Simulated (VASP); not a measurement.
# Si3Ge (P6/mmm) in VASP: notebook

The runs below take Si3Ge through single point, with PBE0(alpha).

Everything below comes from runs of VASP 6.6.1. Logs are shortened: lines on timing, memory, paths and dates and some standing lists are left out, and cuts for length are marked.

### 1 Starting point

Symmetry: P6/mmm, No. 191, hexagonal system. The conventional cell has a = 2.715 Å, b = 2.715 Å, c = 10.111 Å, α = 90.00°, β = 90.00°, γ = 120.00°. Si (site symmetry 6/mmm) has 8 Si at 2.46 to 2.72 Å as nearest neighbours. Around Si (site symmetry 6mm) lie 7 Si at 2.46 to 2.72 Å and 1 Ge at 2.59 Å. Ge (site symmetry 6/mmm) is surrounded by 2 Si at 2.59 Å and 6 Ge at 2.71 to 2.72 Å.

The cell was built by a generator and needn't be a form met in nature.

### 2 Single point, PBE0(alpha)

Contents of POSCAR:

```
Si3Ge
1.0
    2.7150000000      0.0000000000      0.0000000000
   -1.3575000000      2.3512600000      0.0000000000
    0.0000000000      0.0000000000     10.1106100000
Si Ge
3 1
Direct
    0.0000000000      0.0000000000      0.5000000000
    0.0000000000      0.0000000000      0.7435600000
    0.0000000000      0.0000000000      0.2564400000
    0.0000000000      0.0000000000      0.0000000000
```

Contents of INCAR.step1:

```
PREC = Accurate
ENCUT = 520
EDIFF = 1E-5
ISMEAR = -1
SIGMA = 0.05
LREAL = False
LASPH = True
NELM = 60
ALGO = Normal
ISIF = 2
LWAVE = True
LCHARG = False
GGA = PE
```

Contents of INCAR.step2:

```
PREC = Accurate
ENCUT = 520
EDIFF = 1E-6
ISMEAR = -1
SIGMA = 0.05
LREAL = False
LASPH = True
NELM = 60
ALGO = Normal
ISIF = 2
LWAVE = False
LCHARG = False
GGA = PE
LHFCALC = True
AEXX = 0.05
PRECFOCK = Fast
HFRCUT = -1
ISTART = 1
```

Contents of KPOINTS:

```
Automatic mesh
0
Gamma
  6 6 2
```

Potentials or basis: VASP PAW PBE potentials, release 64 (Si, Ge_d).

Run with:

```console
$ cat potpaw_PBE.64/Si/POTCAR potpaw_PBE.64/Ge_d/POTCAR > POTCAR
$ cp INCAR.step1 INCAR
$ mpirun -np 1 vasp_std > vasp.out
$ cp INCAR.step2 INCAR
$ mpirun -np 1 vasp_std > vasp.out
```

OUTCAR:

```text
PREC = Accurate
   ENCUT = 520
   EDIFF = 1E-6
   ISMEAR = -1
   LREAL = False
   LASPH = True
   NELM = 60
   ISIF = 2
   GGA = PE
   LHFCALC = True
   AEXX = 0.05
   PRECFOCK = Fast
   ISTART = 1

 ion  position               nearest neighbor table
   1  0.000  0.000  0.500-   2 2.46   3 2.46
   2  0.000  0.000  0.744-   1 2.46   4 2.59
   3  0.000  0.000  0.256-   1 2.46   4 2.59
   4  0.000  0.000  0.000-   2 2.59   3 2.59

  LATTYP: Found a hexagonal cell.
 ALAT       =     2.7150000000
 C/A-ratio  =     3.7239815838

  Lattice vectors:

 A1 = (   2.7150000000,   0.0000000000,   0.0000000000)
 A2 = (  -1.3575000000,   2.3512600000,   0.0000000000)
 A3 = (   0.0000000000,   0.0000000000,  10.1106100000)

Analysis of symmetry for initial positions (statically):
=====================================================================
 Subroutine PRICEL returns:
 Original cell was already a primitive cell.

 Routine SETGRP: Setting up the symmetry group for a
 hexagonal supercell.

 Subroutine GETGRP returns: Found 24 space group operations
 (whereof 24 operations were pure point group operations)
 out of a pool of 24 trial point group operations.

The static configuration has the point symmetry D_6h.

Analysis of symmetry for dynamics (positions and initial velocities):
=====================================================================
 Subroutine PRICEL returns:
 Original cell was already a primitive cell.

 Routine SETGRP: Setting up the symmetry group for a
 hexagonal supercell.

 Subroutine GETGRP returns: Found 24 space group operations
 (whereof 24 operations were pure point group operations)
 out of a pool of 24 trial point group operations.

The dynamic configuration has the point symmetry D_6h.

 Subroutine INISYM returns: Found 24 space group operations
 (whereof 24 operations are pure point group operations),
 and found     1 'primitive' translations

----------------------------------------------------------------------------------------

                                     Primitive cell

  volume of cell :      64.5428

  direct lattice vectors                    reciprocal lattice vectors
[... 84 lines left out ...]
   IBRION =     -1    ionic relax: 0-MD 1-quasi-New 2-CG
   NFREE  =      0    steps in history (QN), initial steepest desc. (CG)
   ISIF   =      2    stress and relaxation
   ISYM   =      3    0-nonsym 1-usesym 2-fastsym
   POTIM  = 0.5000    time-step for ionic-motion
   TEBEG  =    0.0;   TEEND  =   0.0 temperature during run
   PSTRESS=    0.0 pullay stress
   NELECT =      26.0000    total number of electrons
   NUPDOWN=      -1.0000    fix difference up-down
   EMIN   =  10.00;   EMAX   =-10.00  energy-range for DOS
   EFERMI =   0.00;   METHOD = LEGACY
   ISMEAR =    -1;   SIGMA  =   0.05  broadening in eV -4-tet -1-fermi 0-gaus
   EFERMI_NEDOS =   21; number of points for ismear=-14 and -15
   IALGO  =     38    algorithm
   IMIX   =      1    mixing-type and parameters
     AMIX     =   0.40;   BMIX     =  1.00
     AMIX_MAG =   1.60;   BMIX_MAG =  1.00
  volume/ion in A,a.u.               =      16.14       108.89
  Fermi-wavevector in a.u.,A,eV,Ry     =   1.209066  2.284803 19.889548  1.461841
  Thomas-Fermi vector in A             =   2.344655
   LORBIT       =      0    0 simple, 1 ext, 2 COOP (PROOUT), +10 PAW based schemes
   GGA     = PE    functional components
   LHFCALC =     T    Hartree Fock is set to
   PRECFOCK=fast      Normal, Fast or Accurate (Low or Medium for compatibility)
   ENCUT4O =  -1.0   cutoff for four orbital integrals eV
   NKREDX  =     1    reduce k-point grid by
   NKREDY  =     1    reduce k-point grid by
   NKREDZ  =     1    reduce k-point grid by
   AEXX    =    0.0500 exact exchange contribution
   HFSCREEN=    0.0000 screening length (either q_TF or 0.3 A-1)
   HFSCREENC=   0.0000 screening length for correlation (either q_TF or 0.3 A-1)
   ENCUTFOCK=  -1.0 apply spherical cutoff to Coloumb kernel
   IVDW    =     0    specifies the selected vdW correction
   LEPSILON=     F    determine dielectric tensor
   LRPA    =     F    only Hartree local field effects (RPA)
 non-spin polarized calculation
  energy-cutoff  :      520.00
  volume of cell :       64.54
 maximum number of plane-waves:      1761
  NGX = 12; NGY = 12; NGZ = 48

 number of electron      25.9999987 magnetization

 Free energy of the ion-electron system (eV)
  ---------------------------------------------------
  ext. energy  EPLUGINS =         0.00000000
  ---------------------------------------------------
  free energy    TOTEN  =       -20.08034335 eV

  energy without entropy =      -20.05318137  energy(sigma->0) =      -20.06676236

 E-fermi :   8.8073     XC(G=0): -10.5588

 val. band max:        8.6132401270   @ k =   0.3333   0.1667   0.5000
 cond. band min:       8.8437897665   @ k =   0.3333   0.1667   0.0000
 fundamental gap:      0.2305496395
 Fermi energy:         8.8073058798

 k-point     1 :       0.0000    0.0000    0.0000
  band No.  band energies     occupation
      1     -17.1091      2.00000
      2     -17.1091      2.00000
      3     -17.0978      2.00000
      4     -16.9385      2.00000
      5     -16.9384      2.00000
      6      -5.6618      2.00000
[... 257 lines left out ...]
      4     -17.0147      2.00000
      5     -16.9560      2.00000
      6       2.1565      2.00000
[... 9 lines left out ...]
     16       6.9679      2.00000
     17       6.9679      2.00000

------------------------ aborting loop because EDIFF is reached ----------------------------------------

  FORCE on cell =-STRESS in cart. coord.  units (eV):
  Direction    XX          YY          ZZ          XY          YZ          ZX
  --------------------------------------------------------------------------------------
  -------------------------------------------------------------------------------------
  Total       -2.1654847     -2.1654866      3.2130236      0.0000000      0.0000000      0.0000000
  in kB      -53.7548754    -53.7549225     79.7584395      0.0000000      0.0000000      0.0000000
  external PRESSURE =      -9.2504528 kB  Pullay stress =       0.0000000 kB

 VOLUME and BASIS-vectors are now :
 -----------------------------------------------------------------------------
  energy-cutoff  :      520.00
  volume of cell :       64.54
      direct lattice vectors                 reciprocal lattice vectors
     2.715000000  0.000000000  0.000000000     0.368324125  0.212651940  0.000000000
    -1.357500000  2.351260000  0.000000000     0.000000000  0.425303880  0.000000000
     0.000000000  0.000000000 10.110610000     0.000000000  0.000000000  0.098906001

 POSITION                                       TOTAL-FORCE (eV/Angst)
 -----------------------------------------------------------------------------------
      0.00000      0.00000      5.05530        -0.000000     -0.000000      0.000000
      0.00000      0.00000      7.51785         0.000000      0.000000     -0.220722
      0.00000      0.00000      2.59276        -0.000000      0.000000      0.220722
      0.00000      0.00000      0.00000        -0.000000     -0.000000      0.000000
 -----------------------------------------------------------------------------------
    total drift:                               -0.000001     -0.000000      0.000001

  FREE ENERGIE OF THE ION-ELECTRON SYSTEM (eV)
  ---------------------------------------------------
  free  energy   TOTEN  =       -20.0803433525 eV

  energy  without entropy=      -20.0531813706  energy(sigma->0) =      -20.06676236
```

OSZICAR.step1:

```text
N       E                     dE             d eps       ncg     rms          rms(c)
DAV:   1     0.131422505472E+03    0.13142E+03   -0.12570E+04   518   0.266E+03
DAV:   2    -0.416971708901E+01   -0.13559E+03   -0.13263E+03   508   0.501E+02
DAV:   3    -0.187667246207E+02   -0.14597E+02   -0.14273E+02   658   0.106E+02
DAV:   4    -0.191900706484E+02   -0.42335E+00   -0.40692E+00   617   0.169E+01
DAV:   5    -0.192081055971E+02   -0.18035E-01   -0.17643E-01   685   0.288E+00    0.485E+00
DAV:   6    -0.191531123543E+02    0.54993E-01   -0.60262E-01   711   0.501E+00    0.284E+00
DAV:   7    -0.191407616903E+02    0.12351E-01   -0.21700E-01   718   0.213E+00    0.140E+00
DAV:   8    -0.191322253197E+02    0.85364E-02   -0.68532E-02   685   0.143E+00    0.265E-01
DAV:   9    -0.191329577614E+02   -0.73244E-03   -0.91087E-03   610   0.469E-01    0.233E-01
DAV:  10    -0.191330108106E+02   -0.53049E-04   -0.89070E-04   661   0.136E-01    0.156E-01
DAV:  11    -0.191330518755E+02   -0.41065E-04   -0.28537E-04   566   0.885E-02    0.207E-02
DAV:  12    -0.191330517926E+02    0.82891E-07   -0.21320E-05   405   0.198E-02
   1 F= -.19133052E+02 E0= -.19116638E+02  d E =-.328286E-01
```

Run time: 14 min. Hardware: 1 thread of Intel Xeon Platinum 8259CL at 2.50GHz (Skylake/Cascade Lake), shared host; peak memory 0.19 GiB.

What came out:

```yaml
Free_energy: -20.0803 eV
Pressure: -0.9 GPa
Largest_force: 0.221 eV/Å
```

Forces in eV/Å, atoms in the order of the input:
```
Si   0.000  0.000  0.000
Si   0.000  0.000 -0.221
Si   0.000  0.000  0.221
Ge   0.000  0.000  0.000
```

Caveat: the k mesh is coarse (spacing up to 0.45 Å⁻¹), so the values aren't converged, least of all with exact exchange; the bands computed are all filled at some k points, so no gap is given; the PAW data sets were made with another functional, which shifts forces and pressure a little.

### 3 Single point, PBE0(alpha)

POSCAR is that of step 2.

INCAR.step1 is that of step 2.

INCAR.step2: that of step 2 with these lines changed.

```diff
@@ -14,3 +14,3 @@
 LHFCALC = True
-AEXX = 0.05
+AEXX = 0.1
 PRECFOCK = Fast
```

KPOINTS is that of step 2.

Potentials or basis: VASP PAW PBE potentials, release 64 (Si, Ge_d).

Run with:

```console
$ cat potpaw_PBE.64/Si/POTCAR potpaw_PBE.64/Ge_d/POTCAR > POTCAR
$ cp INCAR.step1 INCAR
$ mpirun -np 1 vasp_std > vasp.out
$ cp INCAR.step2 INCAR
$ mpirun -np 1 vasp_std > vasp.out
```

OUTCAR:

```text
PREC = Accurate
   ENCUT = 520
   EDIFF = 1E-6
   ISMEAR = -1
   LREAL = False
   LASPH = True
   NELM = 60
   ISIF = 2
   GGA = PE
   LHFCALC = True
   AEXX = 0.1
   PRECFOCK = Fast
   ISTART = 1

 ion  position               nearest neighbor table
   1  0.000  0.000  0.500-   2 2.46   3 2.46
   2  0.000  0.000  0.744-   1 2.46   4 2.59
   3  0.000  0.000  0.256-   1 2.46   4 2.59
   4  0.000  0.000  0.000-   2 2.59   3 2.59

  LATTYP: Found a hexagonal cell.
 ALAT       =     2.7150000000
 C/A-ratio  =     3.7239815838

  Lattice vectors:

 A1 = (   2.7150000000,   0.0000000000,   0.0000000000)
 A2 = (  -1.3575000000,   2.3512600000,   0.0000000000)
 A3 = (   0.0000000000,   0.0000000000,  10.1106100000)

Analysis of symmetry for initial positions (statically):
=====================================================================
 Subroutine PRICEL returns:
 Original cell was already a primitive cell.

 Routine SETGRP: Setting up the symmetry group for a
 hexagonal supercell.

 Subroutine GETGRP returns: Found 24 space group operations
 (whereof 24 operations were pure point group operations)
 out of a pool of 24 trial point group operations.

The static configuration has the point symmetry D_6h.

Analysis of symmetry for dynamics (positions and initial velocities):
=====================================================================
 Subroutine PRICEL returns:
 Original cell was already a primitive cell.

 Routine SETGRP: Setting up the symmetry group for a
 hexagonal supercell.

 Subroutine GETGRP returns: Found 24 space group operations
 (whereof 24 operations were pure point group operations)
[... 118 lines left out ...]
  Thomas-Fermi vector in A             =   2.344655
   LORBIT       =      0    0 simple, 1 ext, 2 COOP (PROOUT), +10 PAW based schemes
   GGA     = PE    functional components
   LHFCALC =     T    Hartree Fock is set to
   PRECFOCK=fast      Normal, Fast or Accurate (Low or Medium for compatibility)
   ENCUT4O =  -1.0   cutoff for four orbital integrals eV
   NKREDX  =     1    reduce k-point grid by
   NKREDY  =     1    reduce k-point grid by
   NKREDZ  =     1    reduce k-point grid by
   AEXX    =    0.1000 exact exchange contribution
   HFSCREEN=    0.0000 screening length (either q_TF or 0.3 A-1)
   HFSCREENC=   0.0000 screening length for correlation (either q_TF or 0.3 A-1)
   ENCUTFOCK=  -1.0 apply spherical cutoff to Coloumb kernel
   IVDW    =     0    specifies the selected vdW correction
   LEPSILON=     F    determine dielectric tensor
   LRPA    =     F    only Hartree local field effects (RPA)
 non-spin polarized calculation
  energy-cutoff  :      520.00
  volume of cell :       64.54
 maximum number of plane-waves:      1761
  NGX = 12; NGY = 12; NGZ = 48

 number of electron      25.9999987 magnetization

 Free energy of the ion-electron system (eV)
  ---------------------------------------------------
  ext. energy  EPLUGINS =         0.00000000
  ---------------------------------------------------
  free energy    TOTEN  =       -21.03701250 eV

  energy without entropy =      -21.01202712  energy(sigma->0) =      -21.02451981

 E-fermi :   8.8400     XC(G=0): -10.0918

 val. band max:        8.5605952589   @ k =   0.3333   0.1667   0.5000
 cond. band min:       8.8802324575   @ k =   0.3333   0.1667   0.5000
 fundamental gap:      0.3196371986
 Fermi energy:         8.8399738621

 k-point     1 :       0.0000    0.0000    0.0000
  band No.  band energies     occupation
      1     -17.8812      2.00000
      2     -17.8812      2.00000
      3     -17.8695      2.00000
      4     -17.7097      2.00000
      5     -17.7097      2.00000
      6      -6.0807      2.00000
[... 257 lines left out ...]
      4     -17.7858      2.00000
      5     -17.7283      2.00000
      6       1.9258      2.00000
[... 9 lines left out ...]
     16       6.8436      2.00000
     17       6.8436      2.00000

------------------------ aborting loop because EDIFF is reached ----------------------------------------

  FORCE on cell =-STRESS in cart. coord.  units (eV):
  Direction    XX          YY          ZZ          XY          YZ          ZX
  --------------------------------------------------------------------------------------
  -------------------------------------------------------------------------------------
  Total       -2.4913829     -2.4913851      3.0400937      0.0000000      0.0000000      0.0000000
  in kB      -61.8448033    -61.8448574     75.4657178      0.0000000      0.0000000      0.0000000
  external PRESSURE =     -16.0746476 kB  Pullay stress =       0.0000000 kB

 VOLUME and BASIS-vectors are now :
 -----------------------------------------------------------------------------
  energy-cutoff  :      520.00
  volume of cell :       64.54
      direct lattice vectors                 reciprocal lattice vectors
     2.715000000  0.000000000  0.000000000     0.368324125  0.212651940  0.000000000
    -1.357500000  2.351260000  0.000000000     0.000000000  0.425303880  0.000000000
     0.000000000  0.000000000 10.110610000     0.000000000  0.000000000  0.098906001

 POSITION                                       TOTAL-FORCE (eV/Angst)
 -----------------------------------------------------------------------------------
      0.00000      0.00000      5.05530        -0.000000      0.000000      0.000000
      0.00000      0.00000      7.51785        -0.000000     -0.000000     -0.229725
      0.00000      0.00000      2.59276         0.000000      0.000000      0.229725
      0.00000      0.00000      0.00000        -0.000000      0.000000      0.000000
 -----------------------------------------------------------------------------------
    total drift:                               -0.000001      0.000000     -0.000000

  FREE ENERGIE OF THE ION-ELECTRON SYSTEM (eV)
  ---------------------------------------------------
  free  energy   TOTEN  =       -21.0370125032 eV

  energy  without entropy=      -21.0120271163  energy(sigma->0) =      -21.02451981
```

It took 16 min on 1 thread of Intel Xeon Platinum 8259CL at 2.50GHz (Skylake/Cascade Lake), shared host; peak memory 0.19 GiB.

Results:

| Property | Result |
| --- | --- |
| Free energy | -21.0370 eV |
| Pressure | -1.6 GPa |
| Largest force | 0.230 eV/Å |

Forces in eV/Å, atoms in the order of the input:
```
Si   0.000  0.000  0.000
Si   0.000  0.000 -0.230
Si   0.000  0.000  0.230
Ge   0.000  0.000  0.000
```

Stress tensor (GPa, compression positive):
```
-6.18  0.00  0.00
 0.00 -6.18  0.00
 0.00  0.00  7.55
```

Levels at points of the mesh, in eV from the Fermi level:
| k point | band 11 | band 12 | band 13 | band 14 | band 15 | band 16 |
| --- | --- | --- | --- | --- | --- | --- |
| (0.00, 0.00, 0.00) | -1.50 | -1.33 | 7.82 | 8.26 | 9.43 | 9.43 |
| (0.50, 0.00, 0.00) | -5.76 | -3.33 | -2.91 | -2.74 | 1.98 | 3.91 |
| (0.00, 0.00, 0.50) | -5.19 | 2.95 | 3.65 | 9.56 | 9.56 | 10.00 |
| (0.50, 0.00, 0.50) | -5.10 | -4.57 | -4.17 | 0.22 | 0.71 | 3.35 |

Caveat: the k mesh is coarse (spacing up to 0.45 Å⁻¹), so the values aren't converged, least of all with exact exchange; the bands computed are all filled at some k points, so no gap is given; the PAW data sets were made with another functional, which shifts forces and pressure a little.

### 4 Single point, PBE0(alpha)

POSCAR is that of step 3.

INCAR.step1 is that of step 3.

INCAR.step2: that of step 3 with these lines changed.

```diff
@@ -14,3 +14,3 @@
 LHFCALC = True
-AEXX = 0.1
+AEXX = 0.15
 PRECFOCK = Fast
```

KPOINTS is that of step 3.

Run with:

```console
$ cat potpaw_PBE.64/Si/POTCAR potpaw_PBE.64/Ge_d/POTCAR > POTCAR
$ cp INCAR.step1 INCAR
$ mpirun -np 1 vasp_std > vasp.out
$ cp INCAR.step2 INCAR
$ mpirun -np 1 vasp_std > vasp.out
```

Run time: 30 min. Hardware: 1 thread of Intel Xeon Platinum 8259CL at 2.50GHz (Skylake/Cascade Lake), shared host; peak memory 0.19 GiB.

Results (log left out):

- Free energy: -22.0024 eV
- Pressure: -2.7 GPa
- Largest force: 0.307 eV/Å

Forces on the atoms (eV/Å):
```
Si   0.000  0.000  0.000
Si   0.000  0.000 -0.307
Si   0.000  0.000  0.307
Ge   0.000  0.000  0.000
```

Stress tensor (GPa, compression positive):
```
-6.67  0.00  0.00
 0.00 -6.67  0.00
 0.00  0.00  5.21
```

Levels at points of the mesh, in eV from the Fermi level:
| k point | band 11 | band 12 | band 13 | band 14 | band 15 | band 16 |
| --- | --- | --- | --- | --- | --- | --- |
| (0.00, 0.00, 0.00) | -1.64 | -1.46 | 8.03 | 8.46 | 9.69 | 9.69 |
| (0.50, 0.00, 0.00) | -6.01 | -3.52 | -3.03 | -2.91 | 2.07 | 4.06 |
| (0.00, 0.00, 0.50) | -5.45 | 3.05 | 3.76 | 9.83 | 9.83 | 10.25 |
| (0.50, 0.00, 0.50) | -5.34 | -4.80 | -4.39 | 0.23 | 0.75 | 3.47 |

Caveat: the k mesh is coarse (spacing up to 0.45 Å⁻¹), so the values aren't converged, least of all with exact exchange; the bands computed are all filled at some k points, so no gap is given; the PAW data sets were made with another functional, which shifts forces and pressure a little.

(Part 1 of 2 ends here.)

A second look at the settings:

There is a warning in the output of the VASP runs behind these results:

```
Your highest band is occupied at some k-points! Unless you are
performing a calculation for an insulator or semiconductor, without
unoccupied bands, you have included TOO FEW BANDS!! Please increase
the parameter NBANDS in file INCAR to ensure that the highest band
is unoccupied at all k-points. It is always recommended to include
a few unoccupied bands to accelerate the convergence of
molecular-dynamics runs (even for insulators or semiconductors),
since the presence of unoccupied bands improves wavefunction
prediction and helps to suppress 'band-crossings'.
```

With so few bands the highest one wasn't always empty. A run without an empty band can't tell whether further states should be occupied, and if they should, its results are off.

The runs in the next table were repeated with the change shown and all else as before. The warning no longer appears.

| run | change | quantity | first run | second run |
| --- | --- | --- | --- | --- |
| step 4: Si3Ge, PBE0(alpha), 6×6×2 mesh, AEXX 0.15 | NBANDS default → 24 | pressure (GPa) | -2.71 | -1.11 |
| step 3: Si3Ge, PBE0(alpha), 6×6×2 mesh, AEXX 0.1 | NBANDS default → 24 | pressure (GPa) | -1.61 | -0.42 |
| step 2: Si3Ge, PBE0(alpha), 6×6×2 mesh, AEXX 0.05 | NBANDS default → 24 | energy per atom, σ → 0 (eV) | -5.0167 | -5.0231 |

As far as this setting goes, the second runs' values are the better ones. The other settings and the input cells are as before, and weren't tested. What the text above works out from the first values needs another look.

All runs used VASP 6.6.1, the later ones in a build with local bug fixes that don't change this comparison. The second runs took 14 min to 17 min each on one core of an Intel Xeon, on a shared host.
